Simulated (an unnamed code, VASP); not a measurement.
# Cross-check of ZnAg (Ag-Zn-Zn-Ag stack, (100) layers) between VASP and the unnamed code, part 2 of 3

Aim: how closely do two programs agree when they are given the same cell, functional and k mesh? The cell is taken from a series of runs on this material, whose earlier steps may have relaxed, scaled, displaced or heated it; both programs get it as it stands.

VASP 6.6.1 and the unnamed code.

So far: The structure; the unnamed code: zone-centre phonons, PBEsol.

## Step 3: VASP: zone-centre phonons, PBEsol

Level of this step: PBEsol; plane waves and PAW (Ag, Zn) (VASP).

The same cell, functional, mesh and smearing now go to VASP, with its own data sets.

Lines of VASP's logs that name or quote its potential files are left out.

INCAR

```
SYSTEM = ZnAg
PREC = Accurate
ENCUT = 500
EDIFF = 1E-08
NELM = 120
ISMEAR = 1
SIGMA = 0.2
LREAL = .FALSE.
ALGO = Normal
GGA = PS
NBANDS = 29
LASPH = .TRUE.
LORBIT = 11
LWAVE = .FALSE.
LCHARG = .FALSE.
ISIF = 2
LDIPOL = .TRUE.
IDIPOL = 3
DIPOL = 0.5 0.5 0.237
LVHAR = .TRUE.
IBRION = 8
GGA_COMPAT = .FALSE.
NELMDL = -8
KPAR = 2
```

POSCAR

```
ZnAg
1.0
    2.7662764227      0.0000000000      0.0000000000
    0.0000000000      2.7662764227      0.0000000000
    0.0000000000      0.0000000000     35.5773943932
Ag Zn
2 2
Direct
    0.0000000000      0.0000000000      0.1585802829
    0.5000000000      0.5000000000      0.3161228338
    0.5000000000      0.5000000000      0.2117228436
    0.0000000000      0.0000000000      0.2629802731
```

KPOINTS

```
Automatic mesh
0
Gamma
6 6 1
0 0 0
```

The projector-augmented-wave data sets are Ag and Zn (PBE family, release 64).

The run is started by

```bash
$ mpirun -np 2 vasp_std
```

What it wrote:

```text
[banner, memory and clock lines left out]
running    2 mpi-ranks, on    1 nodes
 distrk:  each k-point on    1 cores,    2 groups
 distr:  one band on    1 cores,    1 groups

 POSCAR found type information on POSCAR AgZn
 POSCAR found :  2 types and       4 ions
|                                                                             |
|               ----> ADVICE to this user running VASP <----                  |
|                                                                             |
|     You enforced a specific xc type in the INCAR file but a different       |
|     [... a line on the potential file left out ...]
|     I HOPE YOU KNOW WHAT YOU ARE DOING!                                     |
|                                                                             |

 LDA part: xc-table for (Slater+PW92), standard interpolation
 POSCAR, INCAR and KPOINTS ok, starting setup
 FFT: planning ... GRIDC
 FFT: planning ... GRID_SOFT
 FFT: planning ... GRID
 WAVECAR not read
 entering main loop
       N       E                     dE             d eps       ncg     rms          rms(c)
DAV:   1     0.282097786260E+03    0.28210E+03   -0.19522E+04   588   0.135E+03
DAV:   2     0.649963228520E+01   -0.27560E+03   -0.26310E+03   662   0.313E+02
DAV:   3    -0.967989008891E+01   -0.16180E+02   -0.15917E+02   648   0.957E+01
DAV:   4    -0.988360934714E+01   -0.20372E+00   -0.20349E+00   688   0.105E+01
DAV:   5    -0.988697123875E+01   -0.33619E-02   -0.33616E-02   808   0.102E+00
DAV:   6    -0.988704694273E+01   -0.75704E-04   -0.75703E-04   688   0.117E-01
DAV:   7    -0.988705142129E+01   -0.44786E-05   -0.44785E-05   829   0.203E-02
DAV:   8    -0.988705173708E+01   -0.31580E-06   -0.31609E-06   624   0.336E-03    0.868E+00
DAV:   9    -0.897657817216E+01    0.91047E+00   -0.37314E+00   635   0.261E+01    0.572E+00
DAV:  10    -0.893308806297E+01    0.43490E-01   -0.21322E-01   608   0.408E+00    0.294E+00
DAV:  11    -0.891709117770E+01    0.15997E-01   -0.23360E-02   710   0.230E+00    0.318E-01
DAV:  12    -0.891579715287E+01    0.12940E-02   -0.83647E-03   692   0.154E+00    0.104E-01
DAV:  13    -0.891566288903E+01    0.13426E-03   -0.12151E-03   675   0.275E-01    0.582E-02
DAV:  14    -0.891560795173E+01    0.54937E-04   -0.32448E-04   696   0.171E-01    0.252E-02
[...]
DAV:  22    -0.891568453785E+01   -0.18135E-05   -0.36697E-08   433   0.463E-04    0.158E-04
DAV:  23    -0.891568617008E+01   -0.16322E-05   -0.39745E-08   413   0.574E-04    0.183E-04
DAV:  24    -0.891568646145E+01   -0.29137E-06   -0.10467E-08   422   0.414E-04    0.415E-05
DAV:  25    -0.891568694054E+01   -0.47910E-06   -0.94356E-09   408   0.210E-04    0.318E-05
DAV:  26    -0.891568710315E+01   -0.16261E-06   -0.23552E-09   409   0.103E-04    0.159E-05
DAV:  27    -0.891568719749E+01   -0.94337E-07   -0.88616E-10   379   0.692E-05    0.103E-05
DAV:  28    -0.891568722776E+01   -0.30270E-07   -0.12751E-10   370   0.484E-05    0.643E-06
DAV:  29    -0.891568723499E+01   -0.72387E-08    0.40230E-11   360   0.355E-05
   1 F= -.89156872E+01 E0= -.89169495E+01  d E =0.378666E-02
 Linear response reoptimize wavefunctions to high precision
DAV:   1    -0.891568723662E+01   -0.16216E-08    0.75940E-11   365   0.175E-05
DAV:   2    -0.891568723658E+01    0.36380E-10    0.82362E-11   365   0.784E-06
 Linear response DOF=           4
 Linear response progress:
  Degree of freedom:   1/  4
       N       E                     dE             d eps       ncg     rms          rms(c)
RMM:   1    -0.287051513450E+00   -0.28705E+00   -0.21011E-01  1597   0.249E+00
RMM:   2    -0.286097250724E+00    0.95426E-03   -0.50714E-03  1391   0.472E-01    0.773E-02
RMM:   3    -0.285631917947E+00    0.46533E-03   -0.29581E-04  1438   0.112E-01    0.431E-02
RMM:   4    -0.285300041906E+00    0.33188E-03   -0.32811E-04  1441   0.805E-02    0.949E-03
RMM:   5    -0.285295521480E+00    0.45204E-05   -0.85133E-06  1446   0.166E-02    0.503E-03
RMM:   6    -0.285240216770E+00    0.55305E-04   -0.58924E-07  1503   0.448E-03    0.110E-03
RMM:   7    -0.285232622530E+00    0.75942E-05   -0.11633E-07  1533   0.178E-03    0.783E-04
RMM:   8    -0.285227380353E+00    0.52422E-05   -0.19442E-08  1494   0.822E-04    0.217E-04
RMM:   9    -0.285223648268E+00    0.37321E-05   -0.38243E-09  1557   0.315E-04    0.406E-05
RMM:  10    -0.285223720124E+00   -0.71855E-07   -0.11830E-10  1445   0.876E-05    0.226E-05
RMM:  11    -0.285223890312E+00   -0.17019E-06   -0.12561E-10  1448   0.339E-05    0.651E-06
RMM:  12    -0.285223929506E+00   -0.39195E-07   -0.76069E-11  1557   0.146E-05    0.196E-06
RMM:  13    -0.285223932230E+00   -0.27235E-08    0.98958E-11  1301   0.751E-06    0.841E-07
 first order change of Fermi-energy  -0.35905E-03
 force on displaced ion       1 direction 1 :  -1.399   0.000  -0.001
 Linear response progress:
  Degree of freedom:   2/  4
       N       E                     dE             d eps       ncg     rms          rms(c)
RMM:   1    -0.117969749507E+01   -0.11797E+01   -0.24164E+00  1552   0.889E+00
RMM:   2    -0.495793886001E+00    0.68390E+00   -0.10970E+00   870   0.358E+00    0.708E-01
RMM:   3    -0.599586789707E+00   -0.10379E+00   -0.54804E-01   961   0.240E+00    0.150E+00
RMM:   4    -0.329902133737E+00    0.26968E+00   -0.82638E-02   898   0.138E+00    0.110E-01
RMM:   5    -0.329314428241E+00    0.58771E-03   -0.27566E-03   868   0.364E-01    0.526E-02
RMM:   6    -0.329377684076E+00   -0.63256E-04   -0.29591E-04   963   0.103E-01    0.382E-02
RMM:   7    -0.329618774952E+00   -0.24109E-03   -0.64657E-05   897   0.458E-02    0.131E-02
RMM:   8    -0.329681271998E+00   -0.62497E-04   -0.92191E-06   872   0.240E-02    0.687E-03
RMM:   9    -0.329748836061E+00   -0.67564E-04   -0.61738E-06   888   0.121E-02    0.377E-03
RMM:  10    -0.329800803105E+00   -0.51967E-04   -0.16383E-06   959   0.597E-03    0.217E-03
RMM:  11    -0.329838985530E+00   -0.38182E-04   -0.92178E-07   921   0.315E-03    0.139E-03
RMM:  12    -0.329874234783E+00   -0.35249E-04   -0.17683E-06  1007   0.222E-03    0.688E-04
RMM:  13    -0.329887486141E+00   -0.13251E-04   -0.12968E-06   904   0.149E-03    0.362E-04
RMM:  14    -0.329893449920E+00   -0.59638E-05   -0.58381E-07   958   0.828E-04    0.179E-04
RMM:  15    -0.329894861688E+00   -0.14118E-05   -0.14744E-07  1024   0.377E-04    0.974E-05
RMM:  16    -0.329896246262E+00   -0.13846E-05   -0.82751E-08   954   0.313E-04    0.578E-05
RMM:  17    -0.329896102546E+00    0.14372E-06    0.40372E-08   905   0.132E-04    0.372E-05
RMM:  18    -0.329895294078E+00    0.80847E-06   -0.23398E-08   980   0.978E-05    0.242E-05
RMM:  19    -0.329894646126E+00    0.64795E-06   -0.10925E-07  1003   0.443E-05    0.135E-05
RMM:  20    -0.329894217220E+00    0.42891E-06    0.16543E-08   996   0.286E-05    0.711E-06
RMM:  21    -0.329893995113E+00    0.22211E-06   -0.81469E-09   983   0.228E-05    0.298E-06
RMM:  22    -0.329893959916E+00    0.35197E-07    0.16608E-09   921   0.106E-05    0.113E-06
RMM:  23    -0.329893951301E+00    0.86148E-08    0.32326E-09   825   0.787E-06    0.377E-07
 first order change of Fermi-energy  -0.23330E+00
 force on displaced ion       1 direction 3 :  -0.000  -0.000 -10.604
 Linear response progress:
  Degree of freedom:   3/  4
       N       E                     dE             d eps       ncg     rms          rms(c)
RMM:   1    -0.204287602156E+00   -0.20429E+00   -0.25451E-03  1496   0.148E+00
RMM:   2    -0.203751900278E+00    0.53570E-03   -0.74363E-04  1262   0.278E-01    0.397E-02
RMM:   3    -0.203577236719E+00    0.17466E-03   -0.55822E-05  1467   0.440E-02    0.240E-02
RMM:   4    -0.203356338882E+00    0.22090E-03   -0.25487E-05  1511   0.282E-02    0.254E-03
RMM:   5    -0.203367804278E+00   -0.11465E-04   -0.10821E-06  1490   0.410E-03    0.144E-03
RMM:   6    -0.203372925001E+00   -0.51207E-05   -0.15993E-07  1565   0.205E-03    0.923E-04
RMM:   7    -0.203373381006E+00   -0.45600E-06   -0.65943E-08  1547   0.105E-03    0.164E-04
RMM:   8    -0.203372859195E+00    0.52181E-06    0.29710E-09  1588   0.246E-04    0.833E-05
RMM:   9    -0.203372180647E+00    0.67855E-06   -0.55513E-09  1593   0.955E-05    0.172E-05
RMM:  10    -0.203372155020E+00    0.25628E-07   -0.13216E-09  1475   0.387E-05    0.861E-06
RMM:  11    -0.203372205758E+00   -0.50739E-07   -0.58847E-09  1612   0.192E-05    0.335E-06
RMM:  12    -0.203372208732E+00   -0.29742E-08    0.36955E-10  1430   0.108E-05    0.116E-06
 first order change of Fermi-energy  -0.24644E-04
 force on displaced ion       3 direction 1 :  -2.165   0.000   0.002
 Linear response progress:
  Degree of freedom:   4/  4
       N       E                     dE             d eps       ncg     rms          rms(c)
RMM:   1    -0.236353628881E+01   -0.23635E+01   -0.14484E+01  1471   0.890E+00
RMM:   2    -0.700710304048E+00    0.16628E+01   -0.40747E+00   854   0.407E+00    0.744E-01
RMM:   3    -0.397581677818E+00    0.30313E+00    0.92590E-01   969   0.251E+00    0.174E+00
RMM:   4    -0.213657174789E+00    0.18392E+00    0.17237E-02   858   0.146E+00    0.210E-01
RMM:   5    -0.223633025191E+00   -0.99759E-02   -0.76103E-03   921   0.441E-01    0.463E-02
RMM:   6    -0.223805180392E+00   -0.17216E-03   -0.67525E-04   914   0.126E-01    0.282E-02
RMM:   7    -0.223802347397E+00    0.28330E-05   -0.25274E-04   964   0.426E-02    0.138E-02
RMM:   8    -0.223792190735E+00    0.10157E-04   -0.57145E-05   904   0.169E-02    0.821E-03
RMM:   9    -0.223798513025E+00   -0.63223E-05   -0.19941E-05   964   0.108E-02    0.445E-03
RMM:  10    -0.223812980557E+00   -0.14468E-04   -0.69108E-06   947   0.572E-03    0.253E-03
RMM:  11    -0.223826417829E+00   -0.13437E-04   -0.48456E-06   948   0.456E-03    0.106E-03
RMM:  12    -0.223827930966E+00   -0.15131E-05   -0.15996E-06   977   0.175E-03    0.715E-04
RMM:  13    -0.223829332040E+00   -0.14011E-05   -0.17775E-06   927   0.172E-03    0.480E-04
RMM:  14    -0.223831055856E+00   -0.17238E-05   -0.28574E-07  1026   0.592E-04    0.251E-04
RMM:  15    -0.223832723425E+00   -0.16676E-05   -0.26190E-07  1033   0.632E-04    0.156E-04
RMM:  16    -0.223832740605E+00   -0.17180E-07    0.21675E-07   949   0.368E-04    0.821E-05
RMM:  17    -0.223832754662E+00   -0.14057E-07   -0.23157E-07   944   0.178E-04    0.693E-05
RMM:  18    -0.223832506294E+00    0.24837E-06   -0.16729E-07  1022   0.181E-04    0.636E-05
RMM:  19    -0.223832331682E+00    0.17461E-06   -0.58446E-07   997   0.448E-05    0.533E-05
RMM:  20    -0.223832045885E+00    0.28580E-06   -0.83699E-08  1025   0.950E-05    0.212E-05
RMM:  21    -0.223832045178E+00    0.70666E-09   -0.35191E-07   986   0.221E-05    0.112E-05
RMM:  22    -0.223832051723E+00   -0.65451E-08   -0.53061E-08  1005   0.234E-05    0.165E-06
 first order change of Fermi-energy   0.59495E-01
 force on displaced ion       3 direction 3 :  -0.000   0.000   2.651
 Linear response finished
```

## A fault in the set-up: the dipole correction in a response run

The input of VASP's phonon run in step 3 combines linear response (IBRION = 8) with the dipole correction (LDIPOL). VASP doesn't warn of that, but in this version the combination can spoil the modes that move atoms along the normal. The modes show it: a free slab can be moved in any direction at no cost, so three of them must be zero, yet only two lie within 10 cm⁻¹ of zero.

The rerun leaves the dipole correction out. Changes to INCAR:

```diff
-LDIPOL = .TRUE.
-IDIPOL = 3
-DIPOL = 0.5 0.5 0.237
-LVHAR = .TRUE.
-KPAR = 2
+KPAR = 4
```

KPAR shares the k points among the ranks. The runs of the test:

| run | LDIPOL |
| --- | --- |
| first run | on |
| rerun | off |
| finite displacements | on |

The modes in cm⁻¹, with imaginary ones negative and each column sorted, so that a row need not be the same vibration throughout:

| no. | first run | rerun | finite displacements |
| --- | --- | --- | --- |
| 1 | -227.5 | -2.2 | -1.5 |
| 2 | -2.2 | -2.2 | -1.5 |
| 3 | -2.2 | -0.1 | -0.2 |
| 4 | 40.8 | 40.8 | 41.3 |
| 5 | 40.8 | 40.8 | 41.3 |
| 6 | 77.3 | 80.5 | 80.6 |
| 7 | 93.8 | 93.8 | 94.5 |
| 8 | 93.8 | 93.8 | 94.5 |
| 9 | 120.9 | 120.9 | 121.6 |
| 10 | 120.9 | 120.9 | 121.6 |
| 11 | 179.8 | 147.6 | 147.8 |
| 12 | 211.8 | 180.1 | 179.8 |

Finite displacements (IBRION = 6) are an independent check, and do work with the dipole correction. Row by row, the rerun and that check differ by at most 0.8 cm⁻¹. Differences are taken before rounding. The first run was on 2 MPI ranks of Intel Xeon Platinum 8375C at 2.90GHz (Ice Lake), shared host. The new runs used another build of VASP 6.6.1, on 4 MPI ranks of AMD EPYC (Zen 4) in a virtual machine, shared host.

Row by row, the first run and the rerun differ most at no. 1 (-227.5 against -2.2 cm⁻¹), no. 11 (179.8 against 147.6 cm⁻¹) and no. 12 (211.8 against 180.1 cm⁻¹). These values supersede the first ones. Other numbers and conclusions above still rest on the first settings, and may be off too.

(Part 2 of 3 ends here.)

[Lines on the potential files, build, host, timing and source positions are cut from VASP's logs without a mark.]

[Logs are printed without paths, hosts, clocks, repeated set-up lines and the standing remarks that a program may print on its own settings, such as how far it seeks lower states.]

[Hosts, paths, dates, database ids (printed as entryN), source tags and the programs' standing remarks are cut or masked in the printed files.]

[VASP runs that did not converge can be left out without a line of their own.]
